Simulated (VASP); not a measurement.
# LiTaO3: excitons from the Bethe-Salpeter equation, part 3 of 4

Wanted: the lowest vertical excitons of LiTaO3 and its absorption. The cell has space group R3c. The start is a cell from a database of measured crystal structures.

VASP 6.6.1, plane waves and PAW; the level of theory is named at each step.

So far. Step 3 (Empty bands): WAVECAR now holds 240 bands for 64 electrons. Its independent-particle dielectric tensor has xx, yy, zz = 5.4, 5.4, 5.3 on this mesh, which isn't tested for convergence in mesh or bands and lacks local fields. Step 4 (G0W0): GW takes the gap from 3.766 to 5.598 eV. Spin-orbit coupling is left out. The value holds for 240 bands, ENCUTGW = 100 eV and this mesh, and isn't shown to be converged in them.

### Step 5. BSE, Tamm-Dancoff

This step: BSE on G0W0 on LDA; plane waves and PAW (Li_GW, Ta_sv_GW, O_GW) (VASP 6.6.1).

The Bethe-Salpeter equation adds the screened attraction of electron and hole to the quasiparticle pairs; ANTIRES = 0 leaves out the coupling to antiresonant pairs.

Contents of INCAR:

```
SYSTEM = LiTaO3
PREC = Accurate
ENCUT = 440
ISMEAR = 0
SIGMA = 0.01
LREAL = .FALSE.
GGA = CA
NBANDS = 240
LASPH = .TRUE.
ALGO = BSE
NBANDSO = 5
NBANDSV = 5
OMEGAMAX = 25
NEDOS = 1000
CSHIFT = 0.1
PRECFOCK = Fast
LWAVE = .FALSE.
LCHARG = .FALSE.
ENCUTGW = 100
ANTIRES = 0
```

Contents of POSCAR:

```
LiTaO3
1.0
    2.5770000000      1.4878316437      4.5943333333
   -2.5770000000      1.4878316437      4.5943333333
    0.0000000000     -2.9756632874      4.5943333333
Li Ta O
2 2 6
Direct
    0.2808000000      0.2808000000      0.2808000000
    0.7808000000      0.7808000000      0.7808000000
    0.0009000000      0.0009000000      0.0009000000
    0.5009000000      0.5009000000      0.5009000000
    0.1192700000      0.3637000000      0.7264300000
    0.7264300000      0.1192700000      0.3637000000
    0.3637000000      0.7264300000      0.1192700000
    0.2264300000      0.8637000000      0.6192700000
    0.8637000000      0.6192700000      0.2264300000
    0.6192700000      0.2264300000      0.8637000000
```

Contents of KPOINTS:

```
Automatic mesh
0
Gamma
6 6 6
0 0 0
```

Potentials, in the order of the species: Li_GW, Ta_sv_GW and O_GW (LDA family, release 64).

The run is started by

```console
> mpirun -np 8 vasp_std
```

Output:

```text
[banner, memory and clock lines left out]
running    8 mpi-ranks, on    1 nodes
 distrk:  each k-point on    8 cores,    1 groups
 distr:  one band on    1 cores,    8 groups

 POSCAR found type information on POSCAR LiTaO
 POSCAR found :  3 types and      10 ions
|                                                                             |
|           W    W    AA    RRRRR   N    N  II  N    N   GGGG   !!!           |
|           W    W   A  A   R    R  NN   N  II  NN   N  G    G  !!!           |
|           W    W  A    A  R    R  N N  N  II  N N  N  G       !!!           |
|           W WW W  AAAAAA  RRRRR   N  N N  II  N  N N  G  GGG   !            |
|           WW  WW  A    A  R   R   N   NN  II  N   NN  G    G                |
|           W    W  A    A  R    R  N    N  II  N    N   GGGG   !!!           |
|                                                                             |
|     For optimal performance we recommend to set                             |
|       NCORE = 2 up to number-of-cores-per-socket                            |
|     NCORE specifies how many cores store one orbital (NPAR=cpu/NCORE).      |
|     This setting can greatly improve the performance of VASP for DFT.       |
|     The default, NCORE=1 might be grossly inefficient on modern             |
|     multi-core architectures or massively parallel machines. Do your [...]  |
|     Unfortunately you need to use the default for GW and RPA                |
|     calculations (for HF NCORE is supported but not extensively tested      |
|     yet).                                                                   |
|                                                                             |

|                                                                             |
|           W    W    AA    RRRRR   N    N  II  N    N   GGGG   !!!           |
|           W    W   A  A   R    R  NN   N  II  NN   N  G    G  !!!           |
|           W    W  A    A  R    R  N N  N  II  N N  N  G       !!!           |
|           W WW W  AAAAAA  RRRRR   N  N N  II  N  N N  G  GGG   !            |
|           WW  WW  A    A  R   R   N   NN  II  N   NN  G    G                |
|           W    W  A    A  R    R  N    N  II  N    N   GGGG   !!!           |
|                                                                             |
|     The default for ENCUTGWSOFT is different in this version of VASP.       |
|     please manually set ENCUTGWSOFT =100 in the INCAR file.                 |
|                                                                             |

 LDA part: xc-table for (Slater(with rela. corr.)+CA(PZ))
 , standard interpolation
 found WAVECAR, reading the header
 POSCAR, INCAR and KPOINTS ok, starting setup
 FFT: planning ... GRIDC
 FFT: planning ... GRID_SOFT
 FFT: planning ... GRID
 reading WAVECAR
 the WAVECAR file was read successfully
 initial charge from wavefunction
 available memory per node:     88.26 GB, setting MAXMEM to     90378

 The Fermi energy was updated, please check that it is located mid-gap
 values below the HOMO (VB) or above the LUMO (CB) will cause erroneous energies
 E-fermi :   5.3301

 the WAVEDER file was read successfully
 responsefunction array rank=     256

 min. memory requirement per mpi rank    598.2 MB, per node   4785.8 MB

 Doing            0  frequencies on each core in blocks of            0
 Found all WFULLXXXX.tmp files
 reading now WFULL0001.tmp
 reading now WFULL0002.tmp
 reading now WFULL0003.tmp
 reading now WFULL0004.tmp
 reading now WFULL0005.tmp
 reading now WFULL0006.tmp
 reading now WFULL0007.tmp
 reading now WFULL0008.tmp
 reading now WFULL0009.tmp
 reading now WFULL0010.tmp
 reading now WFULL0011.tmp
 reading now WFULL0012.tmp
 reading now WFULL0013.tmp
 reading now WFULL0014.tmp
 reading now WFULL0015.tmp
 reading now WFULL0016.tmp
 reading now WFULL0017.tmp
 reading now WFULL0018.tmp
 reading now WFULL0019.tmp
 reading now WFULL0020.tmp
 reading now WFULL0021.tmp
 reading now WFULL0022.tmp
 reading now WFULL0023.tmp
 reading now WFULL0024.tmp
 reading now WFULL0025.tmp
 reading now WFULL0026.tmp
 reading now WFULL0027.tmp
 reading now WFULL0028.tmp
 reading now WFULL0029.tmp
 reading now WFULL0030.tmp
 reading now WFULL0031.tmp
 reading now WFULL0032.tmp
 parallelization over k-points
 Using distributed matrix
 Using distributed eigensolver
 allocating two-electron 4 orbital integral table    5    5    5    5
 BSE setting up matrix
 available memory per node:     87.63 GB, setting MAXMEM to     89729
 Calculate matrix elements of the BSE Hamiltonian:
 Workload is divided into blocks of two-electron 4 orbital integrals computed in
  parallel.
 Each block/integral has dimensions  of (   5,   5,   5,   5) orbitals
 Total number of blocks/integrals:                23436
 Number of spins:                                     1
 Number of kpoints:                                 216
 Spin channel:                                        1
  Number of blocks of unoccupied bands:               1
  Number of blocks of occupied bands:                 1
 Number of rows/columns of blocks:                  216

                                                        Time (sec)
               Integrals                 Ranks       Real         CPU
  [         1 -       1728/     23436]     8         6.19        0.00
  [      1729 -       3456/     23436]     8        11.64        0.00
  [      3457 -       5184/     23436]     8        17.03        0.00
  [      5185 -       6912/     23436]     8        22.45        0.00
  [      6913 -       8640/     23436]     8        28.12        0.00
  [      8641 -      10368/     23436]     8        33.92        0.00
  [     10369 -      12096/     23436]     8        39.52        0.00
  [     12097 -      13824/     23436]     8        45.88        0.00
  [     13825 -      15552/     23436]     8        51.57        0.00
  [     15553 -      17280/     23436]     8        57.09        0.00
  [     17281 -      19008/     23436]     8        62.60        0.00
  [     19009 -      20736/     23436]     8        68.69        0.00
  [     20737 -      22464/     23436]     8        74.08        0.00
  [     22465 -      23328/     23436]     8        76.76        0.00
  [     23329 -      23436/     23436]     8        77.43        0.00

 BSE redistributing all elements
 BSE diagonalizing matrix PDSYEVX_ZHEEVX_DESC
 BSE calculating oscillator strength
```

Run time: 1.8 min. Hardware: 8 MPI ranks of AMD EPYC 7R43, shared host; peak memory 6.5 GiB; 14 min of CPU time.

From OUTCAR (step 5):

```text
   NELECT =      64.0000    total number of electrons

 E-fermi :   5.3301

[... 9 parts as in an earlier step ...]

[... 1 further part left out ...]
```

Numbers from this step:

* lowest excitation: 5.12 eV
* direct gap less the lowest excitation: 0.5023 eV

The imaginary dielectric function has structure finer than the step of the table below, so its rows give means over 0.5 eV, whole bins alone (the curve runs from 0 to 25 eV). Peaks (eV: height): xx 5.63: 8.04; zz 5.68: 11.6.

From 5 filled and 5 empty bands alone, without any pair above OMEGAMAX = 25 eV, so strength is missing wherever others contribute; lines are broadened by CSHIFT, which also makes the tail under the first line. Imaginary dielectric function against photon energy; means over each step:

| photon energy (eV) | xx | zz |
| --- | --- | --- |
| 0.5 | 0.00333 | 0.00319 |
| 1.0 | 0.00695 | 0.00663 |
| 1.5 | 0.0112 | 0.0107 |
| 2.0 | 0.0167 | 0.0159 |
| 2.5 | 0.0242 | 0.0230 |
| 3.0 | 0.0357 | 0.0336 |
| 3.5 | 0.0550 | 0.0513 |
| 4.0 | 0.0937 | 0.0850 |
| 4.5 | 0.199 | 0.167 |
| 5.0 | 1.06 | 0.534 |
| 5.5 | 5.85 | 5.84 |
| 6.0 | 4.83 | 5.67 |
| 6.5 | 3.77 | 3.31 |
| 7.0 | 2.74 | 3.34 |
| 7.5 | 2.26 | 2.34 |
| 8.0 | 1.77 | 1.10 |
| 8.5 | 1.44 | 0.301 |
| 9.0 | 0.374 | 0.0866 |
| 9.5 | 0.0843 | 0.0476 |
| 10.0 | 0.0466 | 0.0321 |
| 10.5 | 0.0311 | 0.0233 |
| 11.0 | 0.0226 | 0.0178 |
| 11.5 | 0.0173 | 0.0140 |
| 12.0 | 0.0137 | 0.0113 |
| 12.5 | 0.0111 | 0.00933 |
| 13.0 | 0.00917 | 0.00782 |
| 13.5 | 0.00772 | 0.00662 |
| 14.0 | 0.00656 | 0.00566 |
| 14.5 | 0.00563 | 0.00491 |
| 15.0 | 0.00490 | 0.00429 |
| 15.5 | 0.00430 | 0.00376 |
| 16.0 | 0.00379 | 0.00334 |
| 16.5 | 0.00335 | 0.00297 |
| 17.0 | 0.00300 | 0.00265 |
| 17.5 | 0.00269 | 0.00239 |
| 18.0 | 0.00242 | 0.00215 |
| 18.5 | 0.00219 | 0.00195 |
| 19.0 | 0.00199 | 0.00177 |
| 19.5 | 0.00182 | 0.00162 |
| 20.0 | 0.00165 | 0.00148 |
| 20.5 | 0.00152 | 0.00135 |
| 21.0 | 0.00139 | 0.00125 |
| 21.5 | 0.00129 | 0.00115 |
| 22.0 | 0.00119 | 0.00108 |
| 22.5 | 0.00110 | 1.0e-3 |
| 23.0 | 0.00101 | 9.0e-4 |
| 23.5 | 9.5e-4 | 8.5e-4 |
| 24.0 | 9.0e-4 | 8.0e-4 |
| 24.5 | 8.0e-4 | 7.4e-4 |

Some of the lowest 40 states alone, with states under 2.5 meV apart joined, scaled to the strongest line shown. Exciton lines, with heights relative to the strongest:

| position (eV) | lines merged | oscillator strength |
| --- | --- | --- |
| 5.120 | 1 | 0.5 |
| 5.180 | 2 | 1.6 |
| 5.196 | 1 | 0.0 |
| 5.269 | 2 | 100 |
| 5.314 | 1 | 1.7 |
| 5.366 | 1 | 0.0 |
| 5.372 | 2 | 0.9 |
| 5.389 | 3 | 74 |
| 5.403 | 1 | 0.3 |
| 5.426 | 3 | 3.6 |
| 5.441 | 2 | 15 |
| 5.474 | 2 | 1.1 |
| 5.492 | 1 | 54 |
| 5.496 | 3 | 20 |
| 5.505 | 2 | 19 |
| 5.513 | 3 | 2.6 |
| 5.522 | 1 | 0.0 |

The lowest excitation lies at 5.120 eV, -502 meV against the direct gap of these orbitals. No second mesh in this session tests these energies, peaks and heights.

### Step 6. Without the electron-hole attraction

This step: BSE on G0W0 on LDA, without the electron-hole attraction; plane waves and PAW (Li_GW, Ta_sv_GW, O_GW) (VASP 6.6.1).

LADDER = .FALSE. removes the attraction and keeps the local fields, which shows what the attraction does.

INCAR: that of step 5 with these lines changed.

```diff
@@ -20 +20,2 @@
 ANTIRES = 0
+LADDER = .FALSE.
```

POSCAR is that of step 5.

KPOINTS is that of step 5.

The run is started by

```console
> mpirun -np 8 vasp_std
```

Output:

```text
[banner, memory and clock lines left out]
 LDA part: xc-table for (Slater(with rela. corr.)+CA(PZ))
 , standard interpolation
 found WAVECAR, reading the header
 POSCAR, INCAR and KPOINTS ok, starting setup
 FFT: planning ... GRIDC
 FFT: planning ... GRID_SOFT
 FFT: planning ... GRID
 reading WAVECAR
 the WAVECAR file was read successfully
 initial charge from wavefunction
 available memory per node:     84.29 GB, setting MAXMEM to     86309

 Doing            0  frequencies on each core in blocks of            0
 parallelization over k-points
 Using distributed matrix
 Using distributed eigensolver
 allocating two-electron 4 orbital integral table    5    5    5    5
 BSE setting up matrix
 available memory per node:     83.87 GB, setting MAXMEM to     85883
 Calculate matrix elements of the BSE Hamiltonian:
 Workload is divided into blocks of two-electron 4 orbital integrals computed in
  parallel.
 Each block/integral has dimensions  of (   5,   5,   5,   5) orbitals
 Total number of blocks/integrals:                23436
 Number of spins:                                     1
 Number of kpoints:                                 216
 Spin channel:                                        1
  Number of blocks of unoccupied bands:               1
  Number of blocks of occupied bands:                 1
 Number of rows/columns of blocks:                  216

                                                        Time (sec)
               Integrals                 Ranks       Real         CPU
  [         1 -       1728/     23436]     8         4.90        0.00
  [      1729 -       3456/     23436]     8         9.16        0.00
  [      3457 -       5184/     23436]     8        12.71        0.00
  [      5185 -       6912/     23436]     8        17.68        0.00
  [      6913 -       8640/     23436]     8        22.04        0.00
  [      8641 -      10368/     23436]     8        25.65        0.00
  [     10369 -      12096/     23436]     8        29.12        0.00
  [     12097 -      13824/     23436]     8        32.42        0.00
  [     13825 -      15552/     23436]     8        36.81        0.00
  [     15553 -      17280/     23436]     8        41.56        0.00
  [     17281 -      19008/     23436]     8        47.68        0.00
  [     19009 -      20736/     23436]     8        53.08        0.00
  [     20737 -      22464/     23436]     8        57.31        0.00
  [     22465 -      23328/     23436]     8        60.12        0.00
  [     23329 -      23436/     23436]     8        60.67        0.00

[... 7 parts as in an earlier step ...]
```

Run time: 1.9 min. Hardware: 8 MPI ranks; peak memory 4.8 GiB.

OUTCAR, selected parts (step 6):

```text
   NELECT =      64.0000    total number of electrons

 E-fermi :   5.3301

[... 9 parts as in an earlier step ...]

[... 1 further part left out ...]
```

Numbers from this step:

| Item | Value |
| --- | --- |
| lowest excitation | 5.622 eV |

The imaginary dielectric function has structure finer than the step of the table below, so its rows give means over 0.5 eV, whole bins alone (the curve runs from 0 to 25 eV). Peaks (eV: height): xx 6.81: 5.62, 9.13: 2.76, 9.71: 2.55; zz 6.76: 6.43, 8.01: 4.38.

From 5 filled and 5 empty bands alone, without any pair above OMEGAMAX = 25 eV, so strength is missing wherever others contribute; lines are broadened by CSHIFT, which also makes the tail under the first line. Imaginary dielectric function against photon energy; means over each step:

| photon energy (eV) | xx | zz |
| --- | --- | --- |
| 0.5 | 0.00213 | 0.00213 |
| 1.0 | 0.00438 | 0.00438 |
| 1.5 | 0.00691 | 0.00693 |
| 2.0 | 0.00994 | 0.0100 |
| 2.5 | 0.0138 | 0.0139 |
| 3.0 | 0.0190 | 0.0193 |
| 3.5 | 0.0266 | 0.0270 |
| 4.0 | 0.0384 | 0.0392 |
| 4.5 | 0.0595 | 0.0610 |
| 5.0 | 0.106 | 0.108 |
| 5.5 | 0.322 | 0.278 |
| 6.0 | 1.93 | 2.06 |
| 6.5 | 4.28 | 5.15 |
| 7.0 | 4.92 | 4.81 |
| 7.5 | 4.00 | 3.21 |
| 8.0 | 3.09 | 3.99 |
| 8.5 | 1.93 | 2.44 |
| 9.0 | 1.93 | 0.553 |
| 9.5 | 1.32 | 0.126 |
| 10.0 | 0.539 | 0.0656 |
| 10.5 | 0.0944 | 0.0420 |
| 11.0 | 0.0497 | 0.0295 |
| 11.5 | 0.0326 | 0.0219 |
| 12.0 | 0.0235 | 0.0169 |
| 12.5 | 0.0179 | 0.0135 |
| 13.0 | 0.0142 | 0.0110 |
| 13.5 | 0.0115 | 0.00911 |
| 14.0 | 0.00949 | 0.00765 |
| 14.5 | 0.00797 | 0.00654 |
| 15.0 | 0.00680 | 0.00563 |
| 15.5 | 0.00585 | 0.00489 |
| 16.0 | 0.00509 | 0.00428 |
| 16.5 | 0.00446 | 0.00378 |
| 17.0 | 0.00393 | 0.00335 |
| 17.5 | 0.00350 | 0.00298 |
| 18.0 | 0.00313 | 0.00269 |
| 18.5 | 0.00282 | 0.00242 |
| 19.0 | 0.00252 | 0.00219 |
| 19.5 | 0.00230 | 0.00198 |
| 20.0 | 0.00208 | 0.00182 |
| 20.5 | 0.00190 | 0.00165 |
| 21.0 | 0.00174 | 0.00152 |
| 21.5 | 0.00160 | 0.00139 |
| 22.0 | 0.00146 | 0.00129 |
| 22.5 | 0.00135 | 0.00119 |
| 23.0 | 0.00125 | 0.00110 |
| 23.5 | 0.00116 | 0.00101 |
| 24.0 | 0.00109 | 9.5e-4 |
| 24.5 | 0.00100 | 9.0e-4 |

The lowest excitation lies at 5.622 eV, +502 meV against the Tamm-Dancoff singlet. No second mesh in this session tests these energies, peaks and heights.

### Rerun on a finer frequency grid

The run discussed here is from an earlier part, so its input isn't shown above.

One setting of the G0W0 run needs a second look, although the log doesn't warn of it: the frequency grid. With NOMEGA = 48 and the range left to VASP, the grid reaches 400 eV, and near 10 eV its points lie 1.47 eV apart. A coarse grid also brings a wide broadening, because the default CSHIFT goes as OMEGAMAX/NOMEGA, and that shifts the quasiparticle levels.

The cure is more frequencies, with the end of the grid's dense part (OMEGAMAX) set by hand. CSHIFT is fixed as well, or the broadening would change with every grid. After a fresh ground state and empty bands, the GW step runs with these changes:

```diff
-NOMEGA = 48
+NOMEGA = 384
+MAXMEM = 1400
+OMEGAMAX = 30
+CSHIFT = 0.2
```

MAXMEM only caps each rank's memory. All runs of the test:

| run | NOMEGA | OMEGAMAX (eV) | CSHIFT (eV) | spacing near 10 eV (eV) | gap (eV) | wall time |
| --- | --- | --- | --- | --- | --- | --- |
| first run | 48 | default | default | 1.47 | 5.598 | 85 min |
| the same again | 48 | default | default | 1.47 | 5.598 | 29 min |
| test | 192 | 30 | 0.4 | 0.31 | 5.434 | 30 min |
| test | 192 | 30 | 0.2 | 0.31 | 5.426 | 29 min |
| rerun | 384 | 30 | 0.2 | 0.15 | 5.420 | 32 min |

Doubling the grid from 192 to 384 points moves the gap by 6 meV. Halving the broadening from 0.4 to 0.2 eV moves it by 8 meV. That leaves about 0.02 eV of doubt from the frequency integration. The first run was on 8 MPI ranks of AMD EPYC 7R43 (Zen 3), shared host. The new runs used another build of VASP 6.6.1, on 30 MPI ranks of AMD EPYC (Zen 3) in a virtual machine, shared host.

The Bethe-Salpeter steps read the quasiparticle levels and the screening, so they were run again on the new ones:

| step | lowest excitation, first (eV) | rerun (eV) | below the direct gap, first (eV) | below it, rerun (eV) | wall time |
| --- | --- | --- | --- | --- | --- |
| BSE, Tamm-Dancoff | 5.120 | 4.957 | 0.502 | 0.487 | 1.8 min → 37 s |
| without the electron-hole attraction | 5.622 | 5.445 | 0.000 | 0.000 | 1.9 min → 24 s |
| independent quasiparticles | 5.622 | 5.445 | 0.000 | 0.000 | 39 s → 17 s |

The quasiparticle gap on this mesh is 5.42 eV, not 5.60 eV: the first grid put it 0.18 eV (3 %) too high. The GW correction to the starting gap is +1.65 eV in place of +1.83 eV. Anything else that rests on VASP's first quasiparticle levels still carries the first grid's error. Convergence in the bands, the response cutoff and the k mesh is a separate matter, which this test doesn't settle.

(Continued in part 4 of 4.)

[Lines on the potential files, build, host, timing and source positions are cut from VASP's logs without a mark.]

[Logs are printed without paths, hosts, clocks, repeated set-up lines and the standing remarks that a program may print on its own settings, such as how far it seeks lower states.]

[Hosts, paths, dates, database ids (printed as entryN), source tags and the programs' standing remarks are cut or masked in the printed files.]

[Pressures printed for these runs are not shown converged in the cutoff: they can be off by several GPa and have the wrong sign.]

[In band tables of VASP the shares of atoms and orbitals are scaled to a sum of 1 inside the atoms' spheres.]
